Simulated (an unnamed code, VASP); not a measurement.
# WN2 in two plane-wave programs

Aim: how closely do two programs agree when they are given the same cell, functional and k mesh? The cell is taken from a series of VASP runs on this material, whose earlier steps may have relaxed, scaled or displaced it; both programs get it as it stands. Valence electrons are named where the data sets of a main pair hold unlike numbers.

Main program and level: unnamed code; plane waves, with VASP 6.6.1 beside it; LDA and LDA, spin-orbit coupling.

### Step 1. The starting structure

The structure is hexagonal, space group P-6m2 (No. 187). The conventional cell has a = 2.916 Å, b = 2.916 Å, c = 3.901 Å, α = 90.00°, β = 90.00°, γ = 120.00°. Nearest to W lie 6 N at 2.09 Å. Nearest to N lie 1 N at 1.41 Å and 3 W at 2.09 Å. Farther neighbours and most contacts between anions are not listed.

### Step 2. VASP: single point, LDA

With cell and atoms fixed, the geometry can't cause a difference; cores, projectors, grids and the points listed under the comparison can.

Lines of VASP's logs that name or quote its potential files are left out.

File INCAR:

```
SYSTEM = WN2
PREC = Accurate
ENCUT = 520
EDIFF = 1E-08
NELM = 100
ISMEAR = 0
SIGMA = 0.02
LREAL = .FALSE.
ALGO = Normal
GGA = CA
NBANDS = 14
LASPH = .TRUE.
LORBIT = 11
LWAVE = .FALSE.
LCHARG = .FALSE.
KPAR = 4
```

File POSCAR:

```
WN2
1.0
    2.9164120520      0.0000000000      0.0000000000
   -1.4582060260      2.5256869250      0.0000000000
    0.0000000000      0.0000000000      3.9011090000
W N
1 2
Direct
    0.6666666670      0.3333333330      0.5000000000
    0.0000000000      0.0000000000      0.8186871554
    0.0000000000      0.0000000000      0.1813128446
```

File KPOINTS:

```
Automatic mesh
0
Gamma
10 10 8
0 0 0
```

File KPOINTS_OPT:

```
points round the band edges
26
Reciprocal
  0.3333333300   0.3333333300   0.5000000000 1
  0.2753623200   0.2753623200   0.5000000000 1
  0.3296200388   0.3351899756   0.5000000000 1
  0.3370466212   0.3314766844   0.5000000000 1
  0.3333333300   0.3301175255   0.5000000000 1
  0.3333333300   0.3365491345   0.5000000000 1
  0.3333333300   0.3333333300   0.4950329538 1
  0.3333333300   0.3333333300   0.5049670462 1
  0.3194084882   0.3402957509   0.5000000000 1
  0.3472581718   0.3263709091   0.5000000000 1
  0.3333333300   0.3212740632   0.5000000000 1
  0.3333333300   0.3453925968   0.5000000000 1
  0.3333333300   0.3333333300   0.4813735766 1
  0.3333333300   0.3333333300   0.5186264234 1
  0.2716490288   0.2772189656   0.5000000000 1
  0.2790756112   0.2735056744   0.5000000000 1
  0.2753623200   0.2721465155   0.5000000000 1
  0.2753623200   0.2785781245   0.5000000000 1
  0.2753623200   0.2753623200   0.4950329538 1
  0.2753623200   0.2753623200   0.5049670462 1
  0.2614374782   0.2823247409   0.5000000000 1
  0.2892871618   0.2683998991   0.5000000000 1
  0.2753623200   0.2633030532   0.5000000000 1
  0.2753623200   0.2874215868   0.5000000000 1
  0.2753623200   0.2753623200   0.4813735766 1
  0.2753623200   0.2753623200   0.5186264234 1
```

The projector-augmented-wave data sets are W and N (LDA family, release 64).

Started as:

```bash
> mpirun -np 4 vasp_std
```

Numbers of over 12 decimals in the logs are rounded to 6 here.

Output:

```text
[banner, memory and clock lines left out]
running    4 mpi-ranks, on    1 nodes
 distrk:  each k-point on    1 cores,    4 groups
 distr:  one band on    1 cores,    1 groups

 POSCAR found type information on POSCAR W N
 POSCAR found :  2 types and       3 ions
 LDA part: xc-table for (Slater(with rela. corr.)+CA(PZ))
 , standard interpolation
 POSCAR, INCAR and KPOINTS ok, starting setup
 FFT: planning ... GRIDC
 FFT: planning ... GRID_SOFT
 FFT: planning ... GRID
 WAVECAR not read
 entering main loop
       N       E                     dE             d eps       ncg     rms          rms(c)
DAV:   1     0.476396580579E+02    0.47640E+02   -0.78511E+03  1960   0.107E+03
DAV:   2    -0.340919096925E+02   -0.81732E+02   -0.74617E+02  2536   0.238E+02
DAV:   3    -0.374236968636E+02   -0.33318E+01   -0.32857E+01  2482   0.454E+01
DAV:   4    -0.374507366024E+02   -0.27040E-01   -0.27026E-01  2280   0.424E+00
DAV:   5    -0.374509728368E+02   -0.23623E-03   -0.23623E-03  2398   0.349E-01    0.369E+01
DAV:   6    -0.344174906064E+02    0.30335E+01   -0.88232E+00  2334   0.274E+01    0.120E+01
DAV:   7    -0.340812662475E+02    0.33622E+00   -0.12957E+00  2340   0.121E+01    0.115E+01
DAV:   8    -0.339947277746E+02    0.86538E-01   -0.18122E-01  2422   0.440E+00    0.186E+00
DAV:   9    -0.339889715527E+02    0.57562E-02   -0.23692E-02  2284   0.141E+00    0.693E-01
DAV:  10    -0.339886454292E+02    0.32612E-03   -0.15062E-03  2476   0.300E-01    0.678E-02
DAV:  11    -0.339886448337E+02    0.59554E-06   -0.55651E-05  2332   0.590E-02    0.494E-02
DAV:  12    -0.339886454529E+02   -0.61926E-06   -0.67546E-06  2544   0.216E-02    0.274E-03
DAV:  13    -0.339886453727E+02    0.80245E-07   -0.53883E-07  2248   0.695E-03    0.306E-03
DAV:  14    -0.339886453744E+02   -0.16937E-08   -0.43462E-08  2554   0.173E-03
   1 F= -.33988645E+02 E0= -.33988645E+02  d E =-.260865E-40
 Start KPOINTS_OPT (optional k-point list driver)
k-point batch [1-26\26]
       N       E                     dE             ncg
DAV:   1     0.275074106188E+04   -0.18834E+05      728
DAV:   2     0.932154201524E+03   -0.18186E+04      902
DAV:   3     0.867111759391E+03   -0.65042E+02      950
DAV:   4     0.866597993315E+03   -0.51377E+00      848
DAV:   5     0.866590852381E+03   -0.71409E-02      950
DAV:   6     0.866590638738E+03   -0.21364E-03      842
DAV:   7     0.866590630144E+03   -0.85936E-05      974
DAV:   8     0.866590629772E+03   -0.37172E-06      860
DAV:   9     0.866590629756E+03   -0.16530E-07      868
DAV:  10     0.866590629756E+03    0.66348E-09      706
```

From OUTCAR (step 2):

```text
ion  position               nearest neighbor table
   1  0.667  0.333  0.500-   2 2.09   3 2.09   2 2.09   3 2.09   2 2.09   3 2.09
   2  0.000  0.000  0.819-   3 1.41   1 2.09   1 2.09   1 2.09
   3  0.000  0.000  0.181-   2 1.41   1 2.09   1 2.09   1 2.09

  LATTYP: Found a hexagonal cell.
 ALAT       =     2.9164120520
 C/A-ratio  =     1.3376398569

 Subroutine GETGRP returns: Found 12 space group operations
 (whereof 12 operations were pure point group operations)

The static configuration has the point symmetry D_3h.

 Found     70 irreducible k-points:

   k-points           NKPTS =     70   k-points in BZ     NKDIM =     70   number of bands    NBANDS=     14

   dimension x,y,z NGX =    24 NGY =   24 NGZ =   30
   dimension x,y,z NGXF=    48 NGYF=   48 NGZF=   60

   ENCUT  =  520.0 eV  38.22 Ry    6.18 a.u.   5.42  5.42  7.25*2*pi/ulx,y,z

   NELECT =      16.0000    total number of electrons

 k-points in reciprocal lattice and weights: Automatic mesh
   0.00000000  0.00000000  0.00000000       0.001
   0.10000000  0.00000000  0.00000000       0.007
   0.20000000  0.00000000  0.00000000       0.007
   0.30000000  0.00000000  0.00000000       0.007
   0.40000000 -0.00000000  0.00000000       0.007
   0.50000000  0.00000000  0.00000000       0.004
   0.10000000  0.10000000  0.00000000       0.007
   0.20000000  0.10000000  0.00000000       0.015
   0.30000000  0.10000000  0.00000000       0.015
[...]
0.40000000  0.20000000  0.50000000       0.007
   0.30000000  0.30000000  0.50000000       0.007

 average (electrostatic) potential at core
       1 -38.8229       2 -62.2077       3 -62.2077

 E-fermi :   7.9378

 k-point     1 :       0.0000    0.0000    0.0000
  band No.  band energies     occupation
    ...
      4       1.8180      2.00000
      5       1.8180      2.00000
      6       5.8114      2.00000
      7       5.8114      2.00000
      8       6.6793      2.00000
      9       9.1815      0.00000
     10       9.1815      0.00000
     11      11.5477      0.00000
     12      12.1621      0.00000
     13      12.1621      0.00000
    ...

 k-point     2 :       0.1000    0.0000    0.0000
  band No.  band energies     occupation
    ...
      4       1.3993      2.00000
      5       1.9507      2.00000
      6       5.5737      2.00000
      7       5.7605      2.00000
      8       6.3784      2.00000
      9       9.2390      0.00000
     10       9.3401      0.00000
     11      12.1205      0.00000
     12      12.3687      0.00000
     13      12.5111      0.00000
    ...

 k-point     3 :       0.2000    0.0000    0.0000
  band No.  band energies     occupation
    ...
      4       0.5295      2.00000
      5       2.2764      2.00000
      6       5.0408      2.00000
      7       5.5632      2.00000
      8       5.7719      2.00000
      9       9.4899      0.00000
     10       9.7794      0.00000
     11      12.1948      0.00000
     12      13.3369      0.00000
     13      14.2233      0.00000
    ...

  Total       -2.0619995     -2.0619995     -2.1985133     -0.0000000      0.0000000      0.0000000
  in kB     -114.9695044   -114.9695044   -122.5810106     -0.0000000      0.0000000      0.0000000
  external PRESSURE =    -117.5066731 kB  Pullay stress =       0.0000000 kB

  energy-cutoff  :      520.00
  volume of cell :       28.74
      direct lattice vectors                 reciprocal lattice vectors
     2.916412052  0.000000000  0.000000000     0.342887076  0.197965945  0.000000000
    -1.458206026  2.525686925  0.000000000     0.000000000  0.395931891  0.000000000
     0.000000000  0.000000000  3.901109000     0.000000000  0.000000000  0.256337365

 POSITION                                       TOTAL-FORCE (eV/Angst)
 -----------------------------------------------------------------------------------
      1.45821      0.84190      1.95055        -0.000000      0.000000     -0.000000
      0.00000      0.00000      3.19379         0.000000     -0.000000     -0.000300
      0.00000      0.00000      0.70732         0.000000     -0.000000      0.000300
 -----------------------------------------------------------------------------------
    total drift:                                0.000000     -0.000000      0.000000

  FREE ENERGIE OF THE ION-ELECTRON SYSTEM (eV)
  ---------------------------------------------------
  free  energy   TOTEN  =       -33.9886453744 eV

  energy  without entropy=      -33.9886453744  energy(sigma->0) =      -33.98864537

 total charge
# of ion       s       p       d       tot
------------------------------------------
    1        0.600   0.880   4.426   5.906
    2        1.213   2.511   0.000   3.725
    3        1.213   2.511   0.000   3.725
--------------------------------------------------
tot          3.026   5.903   4.426  13.356

[... 3 further parts left out ...]
```

This run has no spin polarisation, so a moment on W, if there is one, isn't seen. The gap is read at the computed k points alone, so it is an upper bound if they miss the band edges. The data set W keeps the semicore shell frozen, which is cheaper and a little less accurate.

### Step 3. The unnamed code: single point, LDA

The unnamed code runs on its default PAW (the set named soft_2) files.

The same cell, functional (in two slightly different forms), mesh and smearing now go to the unnamed code, which takes its cutoff from its data sets.

File input.yaml:

```yaml
crystal:
  lattice:
    - [2.916412052, 0.0, 0.0]
    - [-1.458206026, 2.525686925, 0.0]
    - [0.0, 0.0, 3.901109]
  atoms:
    - { symbol: W, position: [0.666666667, 0.333333333, 0.5] }
    - { symbol: "N", position: [0.0, 0.0, 0.8186871554] }
    - { symbol: "N", position: [0.0, 0.0, 0.1813128446] }
hamiltonian:
  xc: lda
  pseudopotentials: { kind: paw }
kpoints:
  mp_grid: { grid: [10, 10, 8] }
scf:
  occupations: { method: gaussian, width: 0.02 }
  n_extra_bands: 4
output:
  forces: true
  stress: true
  eigenvalues: true
  write_density: true
  write_potential: true
  elf: true
  volumetric_format: npy
```

Started as:

```bash
> dft run input.yaml --threads 2 --pin off --max-ram 4608MiB --backend cpu --events-out ev --progress --plain --runs-dir out
```

Output:

```text
scf.n_extra_bands = 4 over 12 filled bands (N_el = 24.0): the run solves 16 bands
Engine: dft, aarch64-unknown-linux-gnu
Pseudopotentials: kind: paw
Pseudopotential: W, paw, valence charge 14, recommended cutoff 420 eV (normal), W.paw
Pseudopotential: N, paw, valence charge 5, recommended cutoff 420 eV (normal), N.paw
Functional definition: SPW92
  exchange = slater_x
  correlation = pw_c
Crystal: 3 atoms, lattice volume = 28.735 Å³
Basis set: ecut = 420 eV, 565 PW (Γ)
Bands: 16, of which v1, the nominal top of the filled ones, is band 12 counted from 1 (11 counted from 0)
Symmetry: 12 space group operations
Space group: P-6m2 (ITA 187), of the structure as read, at distance tolerance 3.1e-5 Å
k-points: 70 of 800 (time reversal used)
Non-local potential: W, projectors of the file, l = 0: 3, l = 1: 2, l = 2: 2, l = 3: 1
Non-local potential: N, projectors of the file, l = 0: 2, l = 1: 2, l = 2: 1
PAW form: soft (Blöchl's): semilocal exchange-correlation on the pseudo side does not see the compensation charge
PAW frozen core: W, regenerated for the run's functional, and the local potential with it (the file was generated under x = pbe(κ = 0.804, μ = 0.219515), c = pbe(β = 0.066725))
PAW frozen core: N, regenerated for the run's functional, and the local potential with it (the file was generated under x = pbe(κ = 0.804, μ = 0.219515), c = pbe(β = 0.066725))
PAW one-centre angular grid: W, 590 points (default); XC on 64 Gauss nodes
PAW one-centre angular grid: N, 110 points (default); XC on 64 Gauss nodes
Initial density: superposition of atomic densities (neutral atoms: chi_scale 0, normalization atom), corrected by the library's trained network
Initial wavefunctions: pseudopotential atomic-orbital guess
Functional: x = slater, c = lda
SCF iter   1: F=—  HF=-10879.175039 eV  |F-HF|=—  |Δ(HF+E_count)|=         —  Δρ=1.90e-2  dr2=1.05e-1  ethr=1.77e-3  ⟨swp⟩=6.2  Hψ=5939  notcnv=0
preconditioner: auto → none  [insulator: Δε(μ)=1.404 eV  Ē_g=11.713 eV  σ=0.020 eV  W_gap=1.00  n_scr=8 (ndim 8)  ℏωp=27.7 eV  f_vac=0.001  D(μ)=0.00/eV (n_scr^D=0)  ε∞_Penn≈6.6]
SCF iter   2: F=—  HF=-10879.157541 eV  |F-HF|=—  |Δ(HF+E_count)|=   1.75e-2  Δρ=7.39e-3  dr2=1.56e-2  ethr=4.37e-4  ⟨swp⟩=2.0  Hψ=1822  notcnv=0
SCF iter   3: F=—  HF=-10879.154560 eV  |F-HF|=—  |Δ(HF+E_count)|=   2.98e-3  Δρ=8.46e-4  dr2=1.18e-4  ethr=6.48e-5  ⟨swp⟩=2.2  Hψ=1570  notcnv=0
SCF iter   4: F=—  HF=-10879.154517 eV  |F-HF|=—  |Δ(HF+E_count)|=   4.27e-5  Δρ=1.28e-4  dr2=5.07e-6  ethr=4.90e-7  ⟨swp⟩=2.2  Hψ=1662  notcnv=0
SCF iter   5: F=—  HF=-10879.154518 eV  |F-HF|=—  |Δ(HF+E_count)|=   5.82e-7  Δρ=3.67e-5  dr2=1.85e-7  ethr=2.11e-8  ⟨swp⟩=2.0  Hψ=1635  notcnv=0
SCF iter   6: F=-10879.154518 eV  HF=-10879.154518 eV  |F-HF|=6.74e-9  |Δ(HF+E_count)|=   3.81e-8  Δρ=8.40e-6  dr2=1.03e-8  ethr=4.17e-10  ⟨swp⟩=10.1  Hψ=7937  notcnv=0
SCF 1 converged in 6 iterations: F = -10879.154518 eV  dr2 = 1.03e-8
  greatest PAW one-centre occupation: 1.000 electrons in one spin orbital (limit 2), on the W atom at site 0 (counted from 0), in its partial waves of l = 0
SCF converged after 6 iterations
Free energy (F): -10879.154518 eV
Harris-Foulkes:  -10879.154518 eV  (|F-HF|=6.74e-9)
Internal energy: -10879.154518 eV  (E = F + TS)
E sigma→0 (E₀):  -10879.154518 eV
Fermi energy:    17.912231 eV
--- Per-component energies (eV) ---
  E_band       = -94.502433
  E_kinetic    = 714.164938
  E_local      = -1069.354855  (includes V_loc(G=0)·N_el)
  E_nonlocal   = 98.441369
  E_hartree    = 361.520528
  E_xc         = -383.880897
  E_vxc        = -390.746363  (∫ρ·V_xc dr)
  E_paw        = -8545.492665  (= ΣΔE_a)
  E_vpaw       = -170.049966  (= ΣTr[D̂ρ^β])
  E_aug_tail   = 0.000136  (compensation charges beyond the density's cutoff)
  E_ewald      = -2054.996313
  E_core_change = 0.443241  (= ΣΔE_core)
  E_smearing   = -0.000000  (= −TS)
  E_closure    = 0.000000  (closes the sum)
  Σ components = -10879.154518   (vs F -10879.154518, Δ=0.00e0)
--- Forces (eV/Å), atoms counted from 1 ---
  atom   1  W      0.00000000    -0.00000000     0.00000000
  atom   2  N      0.00000000    -0.00000000    -0.00407083
  atom   3  N      0.00000000    -0.00000000     0.00407083
  max |Σ_I F_I| component: 6.66e-16 eV/Å
--- Stress (GPa, compression-positive) ---
      -12.296810       0.000000       0.000000
       -0.000000     -12.296810       0.000000
        0.000000       0.000000     -14.248440
  P = ⅓ Tr σ = -12.9474 GPa (-129.474 kbar)
--- Band table (eV; the first three rows and the last of 70) ---
  k-point 0: bands = [... 8 lower, 11.2545, 15.2439, 15.2439, 16.1308, 18.6393, 18.6393, 20.8685, 21.5865]
  k-point 1: bands = [... 8 lower, 11.3402, 14.9008, 14.9008, 16.0195, 18.9540, 18.9540, 20.9207, 21.5460]
  k-point 2: bands = [... 8 lower, 11.5911, 14.1789, 14.1789, 15.5817, 19.4821, 19.4821, 21.1740, 21.5562]
  k-point 69: bands = [... 8 lower, 11.2263, 12.9924, 14.2913, 17.1975, 18.6270, 19.8238, 21.6317, 22.7887]
```

Wall time 2.4 s (2 threads of Arm Neoverse V1, shared host); peak memory 0.32 GiB.

The run ends at a pressure of -12.95 GPa, with forces up to 0.0041 eV/Å.

### Step 4. Differences

Known differences besides the potentials themselves: the two LDA forms differ slightly; the data sets hold 24 valence electrons in the unnamed code (on its default PAW (the set named soft_2) files) and 16 in VASP; the cutoff is 420 eV in the unnamed code and 520 eV in VASP; VASP's log shows a relativistic correction to its local exchange, the unnamed code's none. Total energies have different zeros and are not compared.

Both answers:

| quantity | unnamed code | VASP | difference |
| --- | --- | --- | --- |
| pressure (GPa) | -12.95 | -11.75 | -1.20 |
| pressure without the unnamed code's Pulay correction (GPa) | -13.80 | -11.75 | -2.05 |
| gap as sampled (VASP's with further points off the mesh) (eV) | 1.429 | 1.157 | +0.273 |

The largest component of a force difference here is 4 meV/Å. The unnamed code's pressure holds a Pulay correction of 0.85 GPa; VASP's holds none.

### Step 5. What the set-up changes

Further runs change the set-up of one program: the unnamed code's method, potentials or start, or VASP's data sets, cutoff or form of LDA. The table gives the unnamed code less VASP for each quantity, since a change that brings one quantity closer may part another.

| run | r.m.s. force difference (meV/Å) | pressure (GPa) | gap as sampled (VASP's with further points off the mesh) (eV) | pressure without the unnamed code's Pulay correction (GPa) |
| --- | --- | --- | --- | --- |
| as above | 1.8 | -1.2 | 0.27 | -2.0 |
| cores kept as stored | 14 | -1.0 | 0.27 | -1.8 |
| unnamed code's larger PAW set (cutoff 900 eV) | 25 | -0.89 | 0.27 | -1.2 |
| norm-conserving potentials (cutoff 1143 eV) | 116 | -1.4 | 0.28 |  |

Wall times of the further runs, in the table's order: the unnamed code 1.8 s, the unnamed code 8.3 s and the unnamed code 8.8 s, on 2 threads of Arm Neoverse V1, shared host.

### Rerun: two gaps read on unlike k points

Besides its 10×10×8 mesh, VASP's effective-mass run in step 2 was given 26 more k points in KPOINTS_OPT, and its gap of 1.157 eV was read over all of them. It found its valence top at (0.333, 0.333, 0.5) and its conduction bottom at (0.275, 0.263, 0.5), off the mesh. The unnamed code's gap is read on the mesh alone, so a comparison of the two mixes the programs' difference with one of sampling.

Below, "first run" is VASP's effective-mass run in step 2. The rerun leaves KPOINTS_OPT out, so that both programs see the same points.

Started by `mpirun -np 4 vasp_std`, the last run ends with:

```text
DAV:  12    -0.339886454529E+02   -0.61925E-06   -0.67546E-06  2544   0.216E-02    0.274E-03
DAV:  13    -0.339886453727E+02    0.80225E-07   -0.53883E-07  2248   0.695E-03    0.306E-03
DAV:  14    -0.339886453744E+02   -0.17335E-08   -0.43462E-08  2554   0.173E-03
   1 F= -.33988645E+02 E0= -.33988645E+02  d E =-.260865E-40
```

The runs side by side:

| run | k mesh | extra k points | gap (eV) |
| --- | --- | --- | --- |
| first run | 10×10×8 | 26 | 1.157 |
| the same again | 10×10×8 | 26 | 1.157 |
| rerun | 10×10×8 | 0 | 1.427 |

The first run was on 4 MPI ranks of Intel Xeon Platinum 8488C (Sapphire Rapids), shared host. The later ones used another build of VASP 6.6.1, on AMD EPYC (Zen 3) in virtual machines on shared hosts.

On the mesh alone VASP's gap is 1.427 eV. The first run's 1.157 eV is the better estimate of the gap itself, since it saw more of the zone, but only the rerun's can be set beside the unnamed code's (differences are the unnamed code less VASP):

| gap (eV) | unnamed code | VASP, first | VASP, rerun | difference, first | difference, rerun |
| --- | --- | --- | --- | --- | --- |
| LDA effective-mass run (step 2), the unnamed code on PAW | 1.429 | 1.157 | 1.427 | +0.273 | +0.002 |

For this pair, the last column replaces the difference in the gap given above, and any verdict drawn from it. Differences of the unnamed code's other runs from the same VASP gap shift by the same amount.

[end of part 1 of 3]

[Lines on the potential files, build, host, timing and source positions are cut from VASP's logs without a mark.]

[Logs are printed without paths, hosts, clocks, repeated set-up lines and the standing remarks that a program may print on its own settings, such as how far it seeks lower states.]

[Hosts, paths, dates, database ids (printed as entryN), source tags and the programs' standing remarks are cut or masked in the printed files.]

[VASP runs that did not converge can be left out without a line of their own.]
